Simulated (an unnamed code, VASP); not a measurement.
# Te2Pd in two plane-wave programs, part 2 of 2

One calculation is typed for both programs; each brings its own data sets. How far apart do they land? The cell is taken from a series of runs on this material, whose earlier steps may have relaxed, scaled, displaced or heated it; both programs get it as it stands.

VASP 6.6.1 and the unnamed code.

So far: The structure; the unnamed code: zone-centre phonons, LDA.

**3. VASP: zone-centre phonons, LDA**

Level of this step: LDA; plane waves and PAW (Pd, Te) (VASP).

The same cell, functional (in two slightly different forms), mesh and smearing now go to VASP, with its own data sets.

Lines of VASP's logs that name or quote its potential files are left out.

The input, INCAR:

```
SYSTEM = Te2Pd
PREC = Accurate
ENCUT = 500
EDIFF = 1E-08
NELM = 120
ISMEAR = 1
SIGMA = 0.2
LREAL = .FALSE.
ALGO = Normal
GGA = CA
NBANDS = 17
LASPH = .TRUE.
LORBIT = 11
LWAVE = .FALSE.
LCHARG = .FALSE.
ISIF = 2
LDIPOL = .TRUE.
IDIPOL = 3
DIPOL = 0.5 0.5 0.323
LVHAR = .TRUE.
IBRION = 8
GGA_COMPAT = .FALSE.
NELMDL = -8
KPAR = 2
```

The input, POSCAR:

```
Te2Pd
1.0
    3.7503792358      0.0000000000      0.0000000000
   -1.8751896179      3.2154444551      0.0000000000
    0.0000000000      0.0000000000     31.0000000000
Pd Te
1 2
Direct
    0.3321812121      0.6643624242      0.3225806452
    0.6672427273      0.3344854546      0.3729870293
    0.6672427273      0.3344854546      0.2721742610
```

The input, KPOINTS:

```
Automatic mesh
0
Gamma
15 15 1
0 0 0
```

The projector-augmented-wave data sets are Pd and Te (LDA family, release 64).

On the command line:

```
$ mpirun -np 2 vasp_std
```

Numbers of over 12 decimals in the logs are rounded to 6 here.

The program printed:

```text
[banner, memory and clock lines left out]
running    2 mpi-ranks, on    1 nodes
 distrk:  each k-point on    1 cores,    2 groups
 distr:  one band on    1 cores,    1 groups

 POSCAR found type information on POSCAR PdTe
 POSCAR found :  2 types and       3 ions
 LDA part: xc-table for (Slater(with rela. corr.)+CA(PZ))
 , standard interpolation
 POSCAR, INCAR and KPOINTS ok, starting setup
 FFT: planning ... GRIDC
 FFT: planning ... GRID_SOFT
 FFT: planning ... GRID
 WAVECAR not read
 entering main loop
       N       E                     dE             d eps       ncg     rms          rms(c)
DAV:   1     0.159387536067E+03    0.15939E+03   -0.64900E+03  2176   0.866E+02
DAV:   2     0.307536496373E-01   -0.15936E+03   -0.15102E+03  3328   0.157E+02
DAV:   3    -0.141941003966E+02   -0.14225E+02   -0.14078E+02  2604   0.582E+01
DAV:   4    -0.145160926238E+02   -0.32199E+00   -0.32150E+00  3485   0.997E+00
DAV:   5    -0.145195241314E+02   -0.34315E-02   -0.34313E-02  3398   0.101E+00
DAV:   6    -0.145196002022E+02   -0.76071E-04   -0.76070E-04  3503   0.984E-02
DAV:   7    -0.145196026966E+02   -0.24944E-05   -0.24944E-05  3428   0.163E-02
DAV:   8    -0.145196027797E+02   -0.83129E-07   -0.83310E-07  3525   0.218E-03    0.128E+01
DAV:   9    -0.143079915101E+02    0.21161E+00   -0.74964E-01  2609   0.833E+00    0.741E+00
DAV:  10    -0.143542257716E+02   -0.46234E-01   -0.10977E+00  2600   0.107E+01    0.272E+00
DAV:  11    -0.142099372992E+02    0.14429E+00   -0.57436E-01  2442   0.790E+00    0.400E-01
DAV:  12    -0.142118263822E+02   -0.18891E-02   -0.34234E-02  2871   0.110E+00    0.369E-01
DAV:  13    -0.142110571224E+02    0.76926E-03   -0.29760E-03  2821   0.532E-01    0.100E-01
DAV:  14    -0.142112102036E+02   -0.15308E-03   -0.19062E-04  2548   0.913E-02    0.757E-02
[...]
DAV:  25    -0.142118632903E+02   -0.72086E-06   -0.31290E-08  2716   0.158E-03    0.200E-04
DAV:  26    -0.142118639356E+02   -0.64526E-06   -0.16747E-08  2144   0.588E-04    0.663E-04
DAV:  27    -0.142118640300E+02   -0.94451E-07   -0.28842E-09  2296   0.555E-04    0.330E-04
DAV:  28    -0.142118641880E+02   -0.15794E-06   -0.16024E-09  2117   0.310E-04    0.194E-04
DAV:  29    -0.142118642726E+02   -0.84611E-07   -0.45531E-10  2200   0.190E-04    0.749E-05
DAV:  30    -0.142118643177E+02   -0.45135E-07    0.36539E-10  2099   0.746E-05    0.110E-04
DAV:  31    -0.142118643458E+02   -0.28020E-07    0.29370E-10  1758   0.927E-05    0.214E-05
DAV:  32    -0.142118643506E+02   -0.48096E-08    0.52461E-10  2136   0.226E-05
   1 F= -.14211864E+02 E0= -.14209216E+02  d E =-.794655E-02
 Linear response reoptimize wavefunctions to high precision
DAV:   1    -0.142118643520E+02   -0.14411E-08    0.53459E-10  1944   0.163E-05
DAV:   2    -0.142118643520E+02   -0.11823E-10    0.53989E-10  2099   0.545E-06
 Linear response DOF=           6
 Linear response progress:
  Degree of freedom:   1/  6
       N       E                     dE             d eps       ncg     rms          rms(c)
RMM:   1    -0.260675504046E+00   -0.26068E+00   -0.28056E-01  6796   0.340E+00
RMM:   2    -0.256507453548E+00    0.41681E-02   -0.65719E-03  5848   0.499E-01    0.153E-01
RMM:   3    -0.256737251591E+00   -0.22980E-03   -0.18416E-04  5868   0.948E-02    0.920E-02
[... 3 lines left out ...]
RMM:   7    -0.257217853763E+00   -0.36699E-05   -0.66534E-07  6538   0.488E-03    0.120E-03
RMM:   8    -0.257211732311E+00    0.61215E-05   -0.49842E-08  6656   0.117E-03    0.535E-04
RMM:   9    -0.257207514578E+00    0.42177E-05    0.25350E-08  6690   0.676E-04    0.975E-05
RMM:  10    -0.257208095135E+00   -0.58056E-06   -0.78663E-09  6827   0.145E-04    0.551E-05
RMM:  11    -0.257208067206E+00    0.27929E-07   -0.16700E-09  6775   0.452E-05    0.167E-05
RMM:  12    -0.257208185692E+00   -0.11849E-06   -0.17835E-09  6917   0.210E-05    0.560E-06
RMM:  13    -0.257208233165E+00   -0.47473E-07    0.41806E-09  6836   0.135E-05    0.154E-06
RMM:  14    -0.257208228986E+00    0.41795E-08    0.11496E-09  6439   0.806E-06    0.103E-06
 first order change of Fermi-energy   0.91656E-04
 force on displaced ion       1 direction 1 :  -7.053  -0.009   0.000
 Linear response progress:
  Degree of freedom:   2/  6
       N       E                     dE             d eps       ncg     rms          rms(c)
RMM:   1    -0.260223732059E+00   -0.26022E+00   -0.27745E-01  3892   0.340E+00
RMM:   2    -0.256483922274E+00    0.37398E-02   -0.64053E-03  3313   0.493E-01    0.153E-01
RMM:   3    -0.256709392532E+00   -0.22547E-03   -0.18821E-04  3319   0.956E-02    0.920E-02
RMM:   4    -0.257297406994E+00   -0.58801E-03   -0.31694E-04  3480   0.103E-01    0.175E-02
RMM:   5    -0.257233664087E+00    0.63743E-04   -0.10814E-05  3538   0.221E-02    0.102E-02
RMM:   6    -0.257192396830E+00    0.41267E-04   -0.55759E-06  3654   0.149E-02    0.503E-03
RMM:   7    -0.257188316345E+00    0.40805E-05   -0.18276E-06  3704   0.701E-03    0.104E-03
RMM:   8    -0.257185265484E+00    0.30509E-05   -0.14148E-07  3683   0.221E-03    0.690E-04
[...]
RMM:   7    -0.271622394301E+00   -0.17962E-03   -0.28930E-05  3861   0.222E-02    0.566E-03
RMM:   8    -0.271636160368E+00   -0.13766E-04   -0.13109E-06  3888   0.501E-03    0.385E-03
RMM:   9    -0.271685167240E+00   -0.49007E-04   -0.10612E-05  3750   0.100E-02    0.201E-03
RMM:  10    -0.271695991049E+00   -0.10824E-04   -0.51168E-07  3886   0.277E-03    0.134E-03
RMM:  11    -0.271705318469E+00   -0.93274E-05   -0.34977E-07  3854   0.175E-03    0.843E-04
RMM:  12    -0.271725369657E+00   -0.20051E-04   -0.13812E-06  3904   0.251E-03    0.471E-04
RMM:  13    -0.271730904940E+00   -0.55353E-05   -0.10803E-06  4098   0.120E-03    0.374E-04
RMM:  14    -0.271733613233E+00   -0.27083E-05   -0.73214E-07  4043   0.924E-04    0.191E-04
[...]
RMM:  19    -0.271729246011E+00    0.54742E-06   -0.11601E-07  4036   0.502E-05    0.830E-06
RMM:  20    -0.271729189922E+00    0.56089E-07   -0.84436E-08  3961   0.211E-05    0.602E-06
RMM:  21    -0.271729201889E+00   -0.11966E-07   -0.46336E-08  3880   0.171E-05    0.224E-06
RMM:  22    -0.271729219133E+00   -0.17245E-07   -0.32534E-08  3493   0.974E-06    0.145E-06
RMM:  23    -0.271729242389E+00   -0.23256E-07   -0.13403E-08  3459   0.899E-06    0.848E-07
RMM:  24    -0.271729286152E+00   -0.43764E-07   -0.23410E-08  3282   0.796E-06    0.798E-07
RMM:  25    -0.271729302273E+00   -0.16120E-07   -0.20768E-08  2841   0.760E-06    0.304E-07
RMM:  26    -0.271729309527E+00   -0.72547E-08   -0.39203E-09  2969   0.746E-06    0.999E-08
 first order change of Fermi-energy  -0.39937E-01
 force on displaced ion       1 direction 3 :   0.000  -0.003  -2.134
 Linear response progress:
  Degree of freedom:   4/  6
       N       E                     dE             d eps       ncg     rms          rms(c)
RMM:   1    -0.408351660517E-01   -0.40835E-01    0.23924E-02  9405   0.105E+00
RMM:   2    -0.401936275120E-01    0.64154E-03   -0.16065E-03  6170   0.226E-01    0.695E-02
RMM:   3    -0.401116421958E-01    0.81985E-04   -0.95109E-05  6178   0.566E-02    0.417E-02
RMM:   4    -0.400363706603E-01    0.75272E-04   -0.19057E-05  6626   0.213E-02    0.157E-02
RMM:   5    -0.400069425169E-01    0.29428E-04   -0.28111E-06  6765   0.720E-03    0.376E-03
RMM:   6    -0.400052555496E-01    0.16870E-05   -0.45759E-07  6872   0.330E-03    0.205E-03
RMM:   7    -0.400046314644E-01    0.62409E-06    0.17290E-07  6849   0.129E-03    0.999E-04
RMM:   8    -0.400043379256E-01    0.29354E-06    0.42820E-08  6932   0.323E-04    0.601E-04
RMM:   9    -0.400040831773E-01    0.25475E-06    0.38410E-09  6870   0.273E-04    0.108E-04
RMM:  10    -0.400040017438E-01    0.81433E-07    0.66178E-09  7026   0.695E-05    0.301E-05
RMM:  11    -0.400039967188E-01    0.50250E-08   -0.16885E-08  6974   0.341E-05    0.191E-05
 first order change of Fermi-energy  -0.18312E-03
 force on displaced ion       2 direction 1 :  -4.019   0.001   0.002
 Linear response progress:
  Degree of freedom:   5/  6
       N       E                     dE             d eps       ncg     rms          rms(c)
RMM:   1    -0.406716209146E-01   -0.40672E-01    0.22318E-02  5287   0.104E+00
RMM:   2    -0.399627518019E-01    0.70887E-03   -0.15944E-03  3506   0.227E-01    0.687E-02
RMM:   3    -0.398805914056E-01    0.82160E-04   -0.90409E-05  3497   0.566E-02    0.410E-02
RMM:   4    -0.398048173532E-01    0.75774E-04   -0.13399E-05  3751   0.212E-02    0.159E-02
RMM:   5    -0.397754631736E-01    0.29354E-04   -0.34643E-06  3837   0.934E-03    0.526E-03
RMM:   6    -0.397731818404E-01    0.22813E-05   -0.10933E-06  3856   0.548E-03    0.296E-03
RMM:   7    -0.397720684720E-01    0.11134E-05   -0.57069E-08  3879   0.185E-03    0.103E-03
RMM:   8    -0.397718202896E-01    0.24818E-06   -0.81448E-08  3916   0.705E-04    0.590E-04
RMM:   9    -0.397714798055E-01    0.34048E-06    0.17981E-08  3908   0.249E-04    0.159E-04
RMM:  10    -0.397713904606E-01    0.89345E-07    0.49153E-09  3916   0.168E-04    0.374E-05
RMM:  11    -0.397713595411E-01    0.30919E-07   -0.23680E-09  3955   0.405E-05    0.111E-05
RMM:  12    -0.397713566802E-01    0.28609E-08    0.19360E-09  3927   0.182E-05    0.461E-06
 first order change of Fermi-energy  -0.69053E-02
 force on displaced ion       2 direction 2 :  -0.000  -4.022  -0.005
 Linear response progress:
  Degree of freedom:   6/  6
       N       E                     dE             d eps       ncg     rms          rms(c)
RMM:   1    -0.812805805560E-01   -0.81281E-01    0.11754E-01  6242   0.129E+00
RMM:   2    -0.805091488578E-01    0.77143E-03   -0.36935E-03  3844   0.386E-01    0.306E-01
RMM:   3    -0.832171659898E-01   -0.27080E-02   -0.24220E-02  4050   0.543E-01    0.403E-01
[... 15 lines left out ...]
RMM:  19    -0.737480403188E-01    0.20322E-06   -0.25998E-08  4011   0.324E-05    0.183E-05
RMM:  20    -0.737477679648E-01    0.27235E-06   -0.94442E-09  4033   0.295E-05    0.656E-06
RMM:  21    -0.737477625782E-01    0.53867E-08   -0.13554E-08  3614   0.124E-05    0.263E-06
 first order change of Fermi-energy  -0.11100E+01
 force on displaced ion       2 direction 3 :   0.000  -0.016  -8.154
 Linear response finished
```

Parts of OUTCAR (step 3):

```text
ion  position               nearest neighbor table
   1  0.332  0.664  0.323-   2 2.66   2 2.66   3 2.66   3 2.66   2 2.66   3 2.66
   2  0.667  0.334  0.373-   1 2.66   1 2.66   1 2.66   3 3.13
   3  0.667  0.334  0.272-   1 2.66   1 2.66   1 2.66   2 3.13

  LATTYP: Found a base centered orthorhombic cell.
 ALAT       =     3.7503792358
 B/A-ratio  =     1.7147302995
 C/A-ratio  =     8.2658307470

 Subroutine GETGRP returns: Found  4 space group operations
 (whereof  2 operations were pure point group operations)

The static configuration has the point symmetry C_1h.
 The point group associated with its full space group is C_2v.

 Found     64 irreducible k-points:

   k-points           NKPTS =     64   k-points in BZ     NKDIM =     64   number of bands    NBANDS=     17

   dimension x,y,z NGX =    28 NGY =   28 NGZ =  240
   dimension x,y,z NGXF=    56 NGYF=   56 NGZF=  480

   ENCUT  =  500.0 eV  36.75 Ry    6.06 a.u.   6.84  6.79 56.52*2*pi/ulx,y,z

   NELECT =      22.0000    total number of electrons

 k-points in reciprocal lattice and weights: Automatic mesh
   0.00000000  0.00000000  0.00000000       0.004
   0.06666667 -0.00000000  0.00000000       0.018
   0.13333333  0.00000000  0.00000000       0.018
   0.20000000  0.00000000  0.00000000       0.018
   0.26666667  0.00000000  0.00000000       0.018
   0.33333333 -0.00000000  0.00000000       0.018
   0.40000000 -0.00000000  0.00000000       0.018
   0.46666667 -0.00000000  0.00000000       0.018
   0.00000000  0.06666667  0.00000000       0.009
[...]
0.00000000  0.46666667  0.00000000       0.009
   0.06666667  0.46666667  0.00000000       0.009

 dipolmoment           0.000000      0.000000      0.000000 electrons x Angstroem

 average (electrostatic) potential at core
       1 -83.5814       2 -97.8627       3 -97.8627

  Total        0.1239356      0.3406355      0.1041319      0.0000000      0.0000000      0.0000000
  in kB        0.5311643      1.4598983      0.4462891      0.0000000      0.0000000      0.0000000
  external PRESSURE =       0.8124506 kB  Pullay stress =       0.0000000 kB

  energy-cutoff  :      500.00
  volume of cell :      373.83
      direct lattice vectors                 reciprocal lattice vectors
     3.750379236  0.000000000  0.000000000     0.266639702  0.155499498  0.000000000
    -1.875189618  3.215444455  0.000000000     0.000000000  0.310998997  0.000000000
     0.000000000  0.000000000 31.000000000     0.000000000  0.000000000  0.032258065

 POSITION                                       TOTAL-FORCE (eV/Angst)
 -----------------------------------------------------------------------------------
     -0.00000      2.13622     10.00000         0.000000     -0.000121     -0.000000
      1.87519      1.07552     11.56260        -0.000000      0.000061      0.035556
      1.87519      1.07552      8.43740        -0.000000      0.000061     -0.035556
 -----------------------------------------------------------------------------------
    total drift:                               -0.000000     -0.000627      0.000026

 Eigenvectors and eigenvalues of the dynamical matrix
 ----------------------------------------------------

   1 f  =    4.816819 THz    30.264964 2PiTHz  160.671772 cm-1    19.920752 meV
             X         Y         Z           dx          dy          dz
     -0.000000  2.136220 10.000000     0.000000   -0.839503   -0.000000
      1.875190  1.075519 11.562598    -0.000000    0.383554    0.022444
      1.875190  1.075519  8.437402    -0.000000    0.383554   -0.022444

   2 f  =    4.792814 THz    30.114140 2PiTHz  159.871075 cm-1    19.821478 meV
             X         Y         Z           dx          dy          dz
     -0.000000  2.136220 10.000000    -0.839726   -0.000000   -0.000000
      1.875190  1.075519 11.562598     0.383967    0.000000    0.000000
      1.875190  1.075519  8.437402     0.383967    0.000000   -0.000000

   3 f  =    4.476096 THz    28.124143 2PiTHz  149.306506 cm-1    18.511639 meV
             X         Y         Z           dx          dy          dz
     -0.000000  2.136220 10.000000    -0.000000   -0.000000    0.586362
      1.875190  1.075519 11.562598     0.000000    0.003895   -0.572778
      1.875190  1.075519  8.437402    -0.000000   -0.003895   -0.572778

   4 f  =    4.373219 THz    27.477748 2PiTHz  145.874897 cm-1    18.086174 meV
             X         Y         Z           dx          dy          dz
     -0.000000  2.136220 10.000000     0.000000    0.026594   -0.000000
      1.875190  1.075519 11.562598    -0.000000   -0.012252    0.706750
      1.875190  1.075519  8.437402     0.000000   -0.012252   -0.706750

   5 f  =    2.936165 THz    18.448472 2PiTHz   97.939937 cm-1    12.142999 meV
             X         Y         Z           dx          dy          dz
     -0.000000  2.136220 10.000000    -0.000000    0.000000    0.000000
      1.875190  1.075519 11.562598    -0.707107    0.000000   -0.000000
      1.875190  1.075519  8.437402     0.707107   -0.000000    0.000000

   6 f  =    2.928106 THz    18.397834 2PiTHz   97.671111 cm-1    12.109669 meV
             X         Y         Z           dx          dy          dz
     -0.000000  2.136220 10.000000    -0.000000    0.000000    0.000497
      1.875190  1.075519 11.562598    -0.000000   -0.707092   -0.004555
      1.875190  1.075519  8.437402     0.000000    0.707092   -0.004555

   7 f/i=    0.001371 THz     0.008617 2PiTHz    0.045747 cm-1     0.005672 meV
             X         Y         Z           dx          dy          dz
     -0.000000  2.136220 10.000000     0.000000    0.542704    0.000000
      1.875190  1.075519 11.562598     0.000000    0.593916    0.000085
      1.875190  1.075519  8.437402     0.000000    0.593916   -0.000085

   8 f/i=    0.003017 THz     0.018957 2PiTHz    0.100640 cm-1     0.012478 meV
             X         Y         Z           dx          dy          dz
     -0.000000  2.136220 10.000000     0.543011   -0.000000    0.000000
      1.875190  1.075519 11.562598     0.593776   -0.000000   -0.000000
      1.875190  1.075519  8.437402     0.593776   -0.000000    0.000000

   9 f/i=    1.740492 THz    10.935833 2PiTHz   58.056561 cm-1     7.198093 meV
             X         Y         Z           dx          dy          dz
     -0.000000  2.136220 10.000000    -0.000000    0.000000    0.810049
      1.875190  1.075519 11.562598    -0.000000   -0.002386    0.414614
      1.875190  1.075519  8.437402    -0.000000    0.002386    0.414614

 ELASTIC MODULI CONTR FROM IONIC RELAXATION (kBar)
 Direction    XX          YY          ZZ          XY          YZ          ZX
 --------------------------------------------------------------------------------
 XX        -154.9861    -91.4784   -156.9709      0.0000     -0.0000      0.0000
 YY         -91.4784   -166.5436   -164.5875      0.0000     -0.0000      0.0000
 ZZ        -156.9709   -164.5875   -204.9611      0.0000     -0.0000      0.0000
 XY           0.0000      0.0000      0.0000    -39.2968     -0.0000      0.0000
 YZ          -0.0000     -0.0000     -0.0000     -0.0000    -90.0793     -0.0000
 ZX           0.0000      0.0000      0.0000      0.0000     -0.0000    -80.6771
 --------------------------------------------------------------------------------

 vacuum level on the upper side and lower side of the slab         2.502         2.502
```

Energies printed during the response cycles are not total energies of the cell.

**4. Comparison**

Known differences besides the potentials themselves: the two LDA forms differ slightly; the unnamed code cuts the interaction across the vacuum, VASP repeats the sheet with a dipole correction (LDIPOL); the data sets hold 50 valence electrons in the unnamed code (on its PAW soft_1 files) and 22 in VASP; the cutoff is 420 eV in the unnamed code and 500 eV in VASP; VASP's log shows a relativistic correction to its local exchange, the unnamed code's none. Total energies have different zeros and are not compared.

Compared:

```
                              quantity  unnamed  VASP  difference
frequency 1 of the sorted lists (cm⁻¹)     0.0  -58.1       +58.1
```

That frequency is where the two lists differ most. Here are all the zone-centre modes by rising frequency (cm⁻¹; imaginary ones negative). Three are rigid translations and should lie at zero:

```
program                                                     modes
 unnamed    0.0, 0.0, 0.0, 97.4, 97.7, 144.5, 157.6, 159.3, 159.9
   VASP  -58.1, -0.1, 0.0, 97.7, 97.9, 145.9, 149.3, 159.9, 160.7
```

Not compared: the zone-centre modes one by one (VASP has an acoustic mode far from zero). Where the cell holds vacuum, a pressure given here is an average over it and none of the material.

**5. Outcome**

| Item | Value |
| --- | --- |
| difference in frequency 1 of the sorted lists (zone-centre phonons, LDA) | 58 cm⁻¹ |

**Reading.** The difference in frequency 1 of the sorted lists is 58 cm⁻¹ (zone-centre phonons, LDA). The data sets hold unlike numbers of valence electrons (50 in the unnamed code and 22 in VASP), so part of the differences may come from the potentials. What causes the difference of the zone-centre phonons, LDA pair stays open here. Such differences can come from data sets, numerical settings and the points named under the comparisons, not from the functional's error against experiment.

**A fault in the set-up: the dipole correction in a response run**

The input of VASP's phonon run in step 3 combines linear response (IBRION = 8) with the dipole correction (LDIPOL). VASP doesn't warn of that, but in this version the combination can spoil the modes that move atoms along the normal. The modes show it: a free slab can be moved in any direction at no cost, so three of them must be zero, yet only two lie within 10 cm⁻¹ of zero.

The rerun leaves the dipole correction out. Changes to INCAR:

```diff
-LDIPOL = .TRUE.
-IDIPOL = 3
-DIPOL = 0.5 0.5 0.323
-LVHAR = .TRUE.
-KPAR = 2
+KPAR = 8
```

KPAR shares the k points among the ranks. The runs side by side:

| run | LDIPOL |
| --- | --- |
| first run | on |
| rerun | off |
| finite displacements | on |

The modes in cm⁻¹, with imaginary ones negative and each column sorted, so that a row need not be the same vibration throughout:

| no. | first run | rerun | finite displacements | unnamed code, unchanged |
| --- | --- | --- | --- | --- |
| 1 | -58.1 | -0.1 | -0.1 | 0.0 |
| 2 | -0.1 | -0.1 | -0.1 | 0.0 |
| 3 | 0.0 | 0.0 | 0.0 | 0.0 |
| 4 | 97.7 | 97.7 | 97.6 | 97.4 |
| 5 | 97.9 | 97.9 | 97.9 | 97.7 |
| 6 | 145.9 | 145.9 | 145.9 | 144.5 |
| 7 | 149.3 | 158.2 | 158.2 | 157.6 |
| 8 | 159.9 | 159.9 | 160.0 | 159.3 |
| 9 | 160.7 | 160.7 | 160.7 | 159.9 |

Finite displacements (IBRION = 6) are an independent check, and do work with the dipole correction. Row by row, the rerun and that check differ by at most 0.2 cm⁻¹. The first run was on 2 MPI ranks of Intel Xeon 6975P-C (Granite Rapids), shared host. The new runs used another build of VASP 6.6.1, on 8 MPI ranks of AMD EPYC (Zen 3) in a virtual machine, shared host.

Row by row, the first run and the rerun differ most at no. 1 (-58.1 against -0.1 cm⁻¹) and no. 7 (149.3 against 158.2 cm⁻¹). Row by row, the rerun and the unnamed code differ by at most 1.5 cm⁻¹. The new values replace the first ones. The other numbers above are still those of the first settings.

[Lines on the potential files, build, host, timing and source positions are cut from VASP's logs without a mark.]

[Logs are printed without paths, hosts, clocks, repeated set-up lines and the standing remarks that a program may print on its own settings, such as how far it seeks lower states.]

[Hosts, paths, dates, database ids (printed as entryN), source tags and the programs' standing remarks are cut or masked in the printed files.]

[VASP runs that did not converge can be left out without a line of their own.]
